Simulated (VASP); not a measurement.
# MgO (P4/mmm) in VASP: a series of runs

Runs on MgO. Level: PBE. Tasks: single point, relaxation of cell and atoms.

All numbers are computed with VASP 6.6.1; they aren't measurements. Logs are shortened: lines on timing, memory, paths and dates and some standing lists are left out, and cuts for length are marked.

## Step 1: The cell of the first run

It takes space group P4/mmm (No. 123, tetragonal). The conventional cell has a = 2.829 Å, b = 2.829 Å, c = 4.537 Å, α = 90.00°, β = 90.00°, γ = 90.00°. Within 2.7 Å of Mg (site symmetry 4/mmm) lie 4 O at 2.00 Å. O (site symmetry 4/mmm) has 4 Mg at 2.00 Å within 2.7 Å.

## Step 2: Single point, PBE

File INCAR:

```
PREC = Accurate
ENCUT = 520
EDIFF = 1E-7
ISMEAR = 0
SIGMA = 0.1
LREAL = False
LASPH = True
NELM = 100
ALGO = Normal
ISIF = 2
LWAVE = False
LCHARG = False
GGA = PE
NBANDS = 16
```

File KPOINTS:

```
regular mesh
0
Gamma
  6 6 6
```

File POSCAR:

```
MgO
1.0
    0.0000000000      2.8285737414      4.5370635609
    2.8286803968      0.0000000000      4.5370635609
    2.8286803968      2.8285737414      0.0000000000
Mg O
2 2
Direct
    0.1456358267      0.6456336992      0.3543663008
    0.6456336992      0.1456358267      0.8543641733
    0.1456355441      0.6456358978      0.8543644559
    0.6456358978      0.1456355441      0.3543641022
```

Potentials or basis: VASP PAW PBE potentials, release 64 (Mg, O).

On the command line:

```sh
$ cat potpaw_PBE.64/Mg/POTCAR potpaw_PBE.64/O/POTCAR > POTCAR
$ mpirun -np 1 vasp_std > vasp.out
```

OUTCAR:

```text
PREC = Accurate
   ENCUT = 520
   EDIFF = 1E-7
   ISMEAR = 0
   LREAL = False
   LASPH = True
   NELM = 100
   ISIF = 2
   GGA = PE

 ion  position               nearest neighbor table
   1  0.146  0.646  0.354-   4 2.00   3 2.00   4 2.00   3 2.00   2 2.83   2 2.83   2 2.83   2 2.83

   2  0.646  0.146  0.854-   3 2.00   4 2.00   4 2.00   3 2.00   1 2.83   1 2.83   1 2.83   1 2.83

   3  0.146  0.646  0.854-   1 2.00   2 2.00   1 2.00   2 2.00
   4  0.646  0.146  0.354-   2 2.00   1 2.00   1 2.00   2 2.00

  LATTYP: Found a face centered orthorhombic cell.
 ALAT       =     5.6571474828
 B/A-ratio  =     1.0000377064
 C/A-ratio  =     1.6040110585

  Lattice vectors:

 A1 = (   2.8286803968,   0.0000000000,  -4.5370635609)
 A2 = (   0.0000000000,   2.8285737414,  -4.5370635609)
 A3 = (   2.8286803968,   2.8285737414,   0.0000000000)

Analysis of symmetry for initial positions (statically):
=====================================================================
 Subroutine PRICEL returns following result:

  LATTYP: Found a simple orthorhombic cell.
 ALAT       =     2.8285857770
 B/A-ratio  =     1.0000334513
 C/A-ratio  =     1.6040042334

  Lattice vectors:

 A1 = (   0.0000000000,  -2.8285857770,   0.0000000000)
 A2 = (   2.8286803968,  -0.0000120356,   0.0000000000)
 A3 = (   0.0000000000,   0.0000120356,   4.5370635609)

   2 primitive cells build up your supercell.

 Routine SETGRP: Setting up the symmetry group for a
 face centered orthorhombic supercell.

 Subroutine GETGRP returns: Found  8 space group operations
 (whereof  4 operations were pure point group operations)
 out of a pool of  8 trial point group operations.

The static configuration has the point symmetry C_2v.
 The point group associated with its full space group is D_2h.

Analysis of symmetry for dynamics (positions and initial velocities):
=====================================================================
 Subroutine PRICEL returns following result:

  LATTYP: Found a simple orthorhombic cell.
 ALAT       =     2.8285857770
 B/A-ratio  =     1.0000334513
 C/A-ratio  =     1.6040042334

  Lattice vectors:

 A1 = (   0.0000000000,  -2.8285857770,   0.0000000000)
 A2 = (   2.8286803968,  -0.0000120356,   0.0000000000)
 A3 = (   0.0000000000,   0.0000120356,   4.5370635609)

   2 primitive cells build up your supercell.

 Routine SETGRP: Setting up the symmetry group for a
 face centered orthorhombic supercell.

 Subroutine GETGRP returns: Found  8 space group operations
 (whereof  4 operations were pure point group operations)
 out of a pool of  8 trial point group operations.

The dynamic configuration has the point symmetry C_2v.
 The point group associated with its full space group is D_2h.

 Subroutine INISYM returns: Found  8 space group operations
 (whereof  4 operations are pure point group operations),
 and found     2 'primitive' translations

----------------------------------------------------------------------------------------

                                     Primitive cell

  volume of cell :      36.3018

  direct lattice vectors                    reciprocal lattice vectors
     0.000000000 -2.828585777  0.000000000    -0.000001504 -0.353533560  0.000000938
     2.828680397 -0.000012036  0.000000000     0.353521734  0.000000000  0.000000000
     0.000000000  0.000012036  4.537063561     0.000000000  0.000000000  0.220406875

  length of vectors
     2.828585777  2.828680397  4.537063561     0.353533560  0.353521734  0.220406875

  position of ions in fractional coordinates (direct lattice)
     0.499999112  1.000000000  0.791269526
     0.000001239  0.500000354  0.791271442

  ion indices of the primitive-cell ions
   primitive index   ion index
                 1           1
                 2           3

----------------------------------------------------------------------------------------

 KPOINTS: regular mesh

Automatic generation of k-mesh.
 Grid dimensions read from file:
 generate k-points for:    6    6    6

 Generating k-lattice:

  Cartesian coordinates                     Fractional coordinates (reciprocal lattice)
    -0.029460145  0.029461255  0.018367240     0.166666667 -0.000000000  0.000000000
     0.029460145 -0.029461255  0.018367240    -0.000000000  0.166666667  0.000000000
     0.029460145  0.029461255 -0.018367240     0.000000000  0.000000000  0.166666667

  Length of vectors
     0.045532639  0.045532639  0.045532639

  Shift w.r.t. Gamma in fractional coordinates (k-lattice)
     0.000000000  0.000000000  0.000000000

 Subroutine IBZKPT returns following result:
 ===========================================

 Found     46 irreducible k-points:

 Following reciprocal coordinates:
            Coordinates               Weight
  0.000000  0.000000  0.000000      1.000000
  0.166667  0.000000  0.000000      8.000000
  0.333333  0.000000  0.000000      8.000000
  0.500000 -0.000000  0.000000      4.000000
  0.166667  0.166667  0.000000      2.000000
  0.333333  0.166667  0.000000      8.000000
[... 16 lines left out ...]
 -0.166667  0.166667  0.166667      8.000000
  0.500000  0.333333  0.166667      4.000000
 [... further k-points ...]
   k-points           NKPTS =     46   k-points in BZ     NKDIM =     46   number of bands    NBANDS=     16
   number of dos      NEDOS =    301   number of ions     NIONS =      4
   total plane-waves  NPLWV =  48000
   dimension x,y,z NGX =    40 NGY =   40 NGZ =   30
   dimension x,y,z NGXF=    80 NGYF=   80 NGZF=   60
   ions per type =               2   2
   NGX,Y,Z   is equivalent  to a cutoff of  12.44, 12.44, 12.47 a.u.
   NGXF,Y,Z  is equivalent  to a cutoff of  24.88, 24.87, 24.94 a.u.
 SYSTEM =  unknown system
   PREC   = accura    normal or accurate (medium, high low for compatibility)
   ISTART =      0    job   : 0-new  1-cont  2-samecut
   ICHARG =      2    charge: 1-file 2-atom 10-const
   ISPIN  =      1    spin polarized calculation?
   LNONCOLLINEAR =      F non collinear calculations
   LSORBIT =      F    spin-orbit coupling
   LASPH  =      T    aspherical Exc in radial PAW
   ENCUT  =  520.0 eV  38.22 Ry    6.18 a.u.   9.94  9.94  7.44*2*pi/ulx,y,z
   NELM   =    100;   NELMIN=  2; NELMDL= -5     # of ELM steps
   EDIFF  = 0.1E-06   stopping-criterion for ELM
   LREAL  =      F    real-space projection
   EDIFFG = 0.1E-05   stopping-criterion for IOM
   NSW    =      0    number of steps for IOM
   IBRION =     -1    ionic relax: 0-MD 1-quasi-New 2-CG
   NFREE  =      0    steps in history (QN), initial steepest desc. (CG)
   ISIF   =      2    stress and relaxation
   ISYM   =      2    0-nonsym 1-usesym 2-fastsym
   POTIM  = 0.5000    time-step for ionic-motion
   TEBEG  =    0.0;   TEEND  =   0.0 temperature during run
   PSTRESS=    0.0 pullay stress
   NELECT =      16.0000    total number of electrons
   NUPDOWN=      -1.0000    fix difference up-down
   EMIN   =  10.00;   EMAX   =-10.00  energy-range for DOS
   EFERMI =   0.00;   METHOD = LEGACY
   ISMEAR =     0;   SIGMA  =   0.10  broadening in eV -4-tet -1-fermi 0-gaus
   EFERMI_NEDOS =   21; number of points for ismear=-14 and -15
   IALGO  =     38    algorithm
   IMIX   =      4    mixing-type and parameters
     AMIX     =   0.40;   BMIX     =  1.00
     AMIX_MAG =   1.60;   BMIX_MAG =  1.00
  volume/ion in A,a.u.               =      18.15       122.49
  Fermi-wavevector in a.u.,A,eV,Ry     =   0.988848  1.868651 13.304046  0.977820
  Thomas-Fermi vector in A             =   2.120404
   LORBIT       =      0    0 simple, 1 ext, 2 COOP (PROOUT), +10 PAW based schemes
   GGA     = PE    functional components
   LHFCALC =     F    Hartree Fock is set to
   AEXX    =    0.0000 exact exchange contribution
   IVDW    =     0    specifies the selected vdW correction
   LEPSILON=     F    determine dielectric tensor
   LRPA    =     F    only Hartree local field effects (RPA)
 non-spin polarized calculation
 Gauss-broadening in eV      SIGMA  =   0.10
  energy-cutoff  :      520.00
  volume of cell :       72.60
 maximum number of plane-waves:      1978
   NGX = 19   NGY = 19   NGZ = 15

 number of electron      16.0000002 magnetization

 Free energy of the ion-electron system (eV)
  ---------------------------------------------------
  ext. energy  EPLUGINS =         0.00000000
  ---------------------------------------------------
  free energy    TOTEN  =       -22.19569268 eV

  energy without entropy =      -22.19569268  energy(sigma->0) =      -22.19569268

 E-fermi :  -0.1890     XC(G=0):  -7.3938

 val. band max:       -0.6401164507   @ k =   0.5000   0.5000   0.0000
 cond. band min:       1.4692924607   @ k =   0.0000   0.0000   0.0000
 fundamental gap:      2.1094089114
 Fermi energy:        -0.1890107115

 k-point     1 :       0.0000    0.0000    0.0000
  band No.  band energies     occupation
      1     -16.9782      2.00000
      2     -15.8524      2.00000
      3      -3.4092      2.00000
      4      -3.4092      2.00000
      5      -2.2886      2.00000
      6      -0.9226      2.00000
[... 8 lines left out ...]
     15      10.0419      0.00000
     16      11.5436      0.00000

 k-point     2 :       0.1667    0.0000    0.0000
  band No.  band energies     occupation
      1     -16.8907      2.00000
      2     -15.9110      2.00000
      3      -3.3951      2.00000
      4      -3.2842      2.00000
      5      -2.2371      2.00000
      6      -1.3620      2.00000
[... 8 lines left out ...]
     15      11.3199      0.00000
     16      11.8212      0.00000

 k-point     3 :       0.3333    0.0000    0.0000
  band No.  band energies     occupation
      1     -16.6577      2.00000
      2     -16.0867      2.00000
      3      -3.2631      2.00000
      4      -2.9212      2.00000
      5      -2.2147      2.00000
      6      -1.9917      2.00000
[... 8 lines left out ...]
     15      12.0913      0.00000
     16      12.3131      0.00000
[... 362 lines left out ...]
 k-point    23 :      -0.1667    0.1667    0.1667
  band No.  band energies     occupation
      1     -16.5997      2.00000
      2     -16.0977      2.00000
      3      -3.7716      2.00000
      4      -2.9294      2.00000
      5      -2.3189      2.00000
      6      -1.8599      2.00000
[... 8 lines left out ...]
     15      11.7406      0.00000
     16      12.1754      0.00000

 k-point    24 :       0.5000    0.3333    0.1667
  band No.  band energies     occupation
      1     -16.8021      2.00000
      2     -15.9601      2.00000
      3      -3.7105      2.00000
      4      -2.8899      2.00000
      5      -2.5467      2.00000
      6      -2.0016      2.00000
[... 8 lines left out ...]
     15      12.2565      0.00000
     16      12.7284      0.00000

 [... further k-points ...]
[... 5 lines left out ...]
  --------------------------------------------------------------------------------------
  -------------------------------------------------------------------------------------
  Total       -0.1503603     -0.1458864      0.0851519      0.0000000      0.0000000      0.0000000
  in kB       -3.3180842     -3.2193579      1.8790950      0.0000000      0.0000000      0.0000000
  external PRESSURE =      -1.5527824 kB  Pullay stress =       0.0000000 kB

 VOLUME and BASIS-vectors are now :
 -----------------------------------------------------------------------------
  energy-cutoff  :      520.00
  volume of cell :       72.60
      direct lattice vectors                 reciprocal lattice vectors
     0.000000000  2.828573741  4.537063561    -0.176760867  0.176767532  0.110203437
     2.828680397  0.000000000  4.537063561     0.176760867 -0.176767532  0.110203437
     2.828680397  2.828573741  0.000000000     0.176760867  0.176767532 -0.110203437

 POSITION                                       TOTAL-FORCE (eV/Angst)
 -----------------------------------------------------------------------------------
      2.82868      1.41429      3.59004         0.000000      0.000000     -0.000000
      2.82868      4.24285      3.59004         0.000000      0.000000     -0.000000
      4.24302      2.82857      3.59005         0.000000      0.000000      0.000000
      1.41434      2.82857      3.59005         0.000000      0.000000      0.000000
 -----------------------------------------------------------------------------------
    total drift:                                0.000000      0.000000     -0.011405

  FREE ENERGIE OF THE ION-ELECTRON SYSTEM (eV)
  ---------------------------------------------------
  free  energy   TOTEN  =       -22.1956926800 eV

  energy  without entropy=      -22.1956926800  energy(sigma->0) =      -22.19569268
```

Wall time 51 s (1 thread of Intel Xeon Platinum 8559C (Emerald Rapids), shared host); peak memory 0.22 GiB.

What came out:

| Quantity | Value |
| --- | --- |
| Free energy | -22.1957 eV |
| Pressure | -0.2 GPa |
| Band gap on the k mesh | 2.11 eV |

## Step 3: Relaxation of cell and atoms, PBE

File INCAR:

```
ALGO = Normal
EDIFF = 1E-6
EDIFFG = -0.01
ENCUT = 600
GGA = PE
IBRION = 2
ISIF = 3
ISMEAR = 0
LASPH = True
LCHARG = False
LREAL = False
LWAVE = False
NELM = 80
NSW = 100
PREC = Accurate
SIGMA = 0.02
```

File KPOINTS:

```
k-points
0
Gamma
  10 10 6
```

File POSCAR:

```
MgO
1.0
    2.8286270691      0.0000000000      0.0000000000
    0.0000000000      2.8286270691      0.0000000000
    0.0000000000      0.0000000000      4.5370635609
Mg O
1 1
Direct
    0.0000000000      0.0000000000      0.0000000000
    0.5000000000      0.5000000000      0.0000000000
```

Potentials or basis: VASP PAW PBE potentials, release 64 (Mg, O).

On the command line:

```sh
$ cat potpaw_PBE.64/Mg/POTCAR potpaw_PBE.64/O/POTCAR > POTCAR
$ mpirun -np 1 vasp_std > vasp.out
```

OUTCAR:

```text
EDIFF = 1E-6
   EDIFFG = -0.01
   ENCUT = 600
   GGA = PE
   IBRION = 2
   ISIF = 3
   ISMEAR = 0
   LASPH = True
   LREAL = False
   NELM = 80
   NSW = 100
   PREC = Accurate

 ion  position               nearest neighbor table
   1  0.000  0.000  0.000-   2 2.00   2 2.00   2 2.00   2 2.00
   2  0.500  0.500  0.000-   1 2.00   1 2.00   1 2.00   1 2.00

  LATTYP: Found a simple tetragonal cell.
 ALAT       =     2.8286270691
 C/A-ratio  =     1.6039808183

  Lattice vectors:

 A1 = (   2.8286270691,   0.0000000000,   0.0000000000)
 A2 = (   0.0000000000,   2.8286270691,   0.0000000000)
 A3 = (   0.0000000000,   0.0000000000,   4.5370635609)

Analysis of symmetry for initial positions (statically):
=====================================================================
 Subroutine PRICEL returns:
 Original cell was already a primitive cell.

 Routine SETGRP: Setting up the symmetry group for a
 simple tetragonal supercell.

 Subroutine GETGRP returns: Found 16 space group operations
 (whereof 16 operations were pure point group operations)
 out of a pool of 16 trial point group operations.

[... 171 lines left out ...]
  -------------------------------------------------------------------------------------
  Total       -0.1089716     -0.1089716      0.0142841      0.0000000     -0.0000000      0.0000000
  in kB       -4.8094753     -4.8094753      0.6304294      0.0000000     -0.0000000      0.0000000
  external PRESSURE =      -2.9961737 kB  Pullay stress =       0.0000000 kB
[... 59 lines left out ...]
--------------------------------------- Ionic step        3  -------------------------------------------

 number of electron       8.0000003 magnetization

 Free energy of the ion-electron system (eV)
  ---------------------------------------------------
  ext. energy  EPLUGINS =         0.00000000
  ---------------------------------------------------
  free energy    TOTEN  =       -11.10096543 eV

  energy without entropy =      -11.10096543  energy(sigma->0) =      -11.10096543

 E-fermi :  -0.4565     XC(G=0):  -7.3987

 val. band max:       -0.6337851314   @ k =   0.5000   0.5000   0.0000
 cond. band min:       1.4843556224   @ k =   0.0000   0.0000   0.0000
 fundamental gap:      2.1181407538
 Fermi energy:        -0.4564683312

 k-point     1 :       0.0000    0.0000    0.0000
  band No.  band energies     occupation
      1     -16.9814      2.00000
      2      -2.2913      2.00000
      3      -0.9114      2.00000
      4      -0.9114      2.00000
      5       1.4844      0.00000
      6       8.8886      0.00000
      7      10.0832      0.00000
      8      11.5729      0.00000
[... 243 lines left out ...]
 k-point    24 :       0.2000    0.0000    0.1667
  band No.  band energies     occupation
      1     -16.7442      2.00000
      2      -2.4256      2.00000
      3      -2.1392      2.00000
      4      -0.9067      2.00000
      5       2.9229      0.00000
      6       7.9639      0.00000
      7      11.7425      0.00000
      8      11.7999      0.00000

 [... further k-points ...]
[... 5 lines left out ...]
  --------------------------------------------------------------------------------------
  -------------------------------------------------------------------------------------
  Total        0.0005107      0.0005107      0.0168006      0.0000000      0.0000000     -0.0000000
  in kB        0.0225980      0.0225980      0.7434088      0.0000000      0.0000000     -0.0000000
  external PRESSURE =       0.2628682 kB  Pullay stress =       0.0000000 kB
[... 17 lines left out ...]
  FREE ENERGIE OF THE ION-ELECTRON SYSTEM (eV)
  ---------------------------------------------------
  free  energy   TOTEN  =       -11.1009654314 eV

  energy  without entropy=      -11.1009654314  energy(sigma->0) =      -11.10096543

 reached required accuracy - stopping structural energy minimisation
```

OSZICAR:

```text
N       E                     dE             d eps       ncg     rms          rms(c)
DAV:   1     0.321718368287E+02    0.32172E+02   -0.45127E+03  1416   0.919E+02
DAV:   2    -0.123638564606E+02   -0.44536E+02   -0.41545E+02  1752   0.154E+02
DAV:   3    -0.140932835606E+02   -0.17294E+01   -0.17294E+01  1632   0.386E+01
DAV:   4    -0.140990252364E+02   -0.57417E-02   -0.57417E-02  1856   0.239E+00
[... 18 lines left out ...]
DAV:   1    -0.111012704375E+02   -0.42637E-03   -0.91895E-03  1376   0.102E+00    0.133E-01
DAV:   2    -0.111009935101E+02    0.27693E-03   -0.22258E-03  1344   0.319E-01    0.272E-02
DAV:   3    -0.111009747924E+02    0.18718E-04   -0.59251E-05  1488   0.594E-02    0.173E-02
DAV:   4    -0.111009655386E+02    0.92539E-05   -0.12109E-05  1448   0.288E-02    0.178E-03
DAV:   5    -0.111009654314E+02    0.10720E-06   -0.36680E-07   872   0.485E-03
   3 F= -.11100965E+02 E0= -.11100965E+02  d E =-.149897E-03
```

It took 14 s on 1 thread of Intel Xeon 6975P-C (Granite Rapids), shared host; peak memory 0.18 GiB.

Results:

| Quantity | Value |
| --- | --- |
| Free energy | -11.1010 eV |
| Relaxed volume | 18.10 Å³/atom |
| Relaxed cell | a = 2.825 Å, b = 2.825 Å, c = 4.538 Å, α = 90.00°, β = 90.00°, γ = 90.00° |
| Space group after relaxing (to 0.05 Å) | P4/mmm (No. 123) |
| Energy gained by relaxing | 0.1 meV/atom |
| Ionic steps | 3 |
| Pressure after relaxing | 0.0 GPa |
| Band gap on the k mesh | 2.12 eV, indirect (least direct gap 2.40 eV) |

Step by step:
```
step  energy change (eV)  largest force (eV/Å)  pressure (GPa)  volume (Å³)
   1              0.0000                0.0000           -0.30        36.30
   2              0.0000                0.0000            0.33        36.12
   3             -0.0001                0.0000            0.03        36.21
```

Final structure:
```
Mg O
1.0
     2.82473    0.00000    0.00000
     0.00000    2.82473    0.00000
     0.00000    0.00000    4.53788
Mg O
1 1
Cartesian
  0.0000 0.0000 0.0000
  1.4124 1.4124 0.0000
```

A k mesh can miss the band edges. PBE gaps usually lie below the measured ones, often by a third to a half.

[end of part 1 of 2]
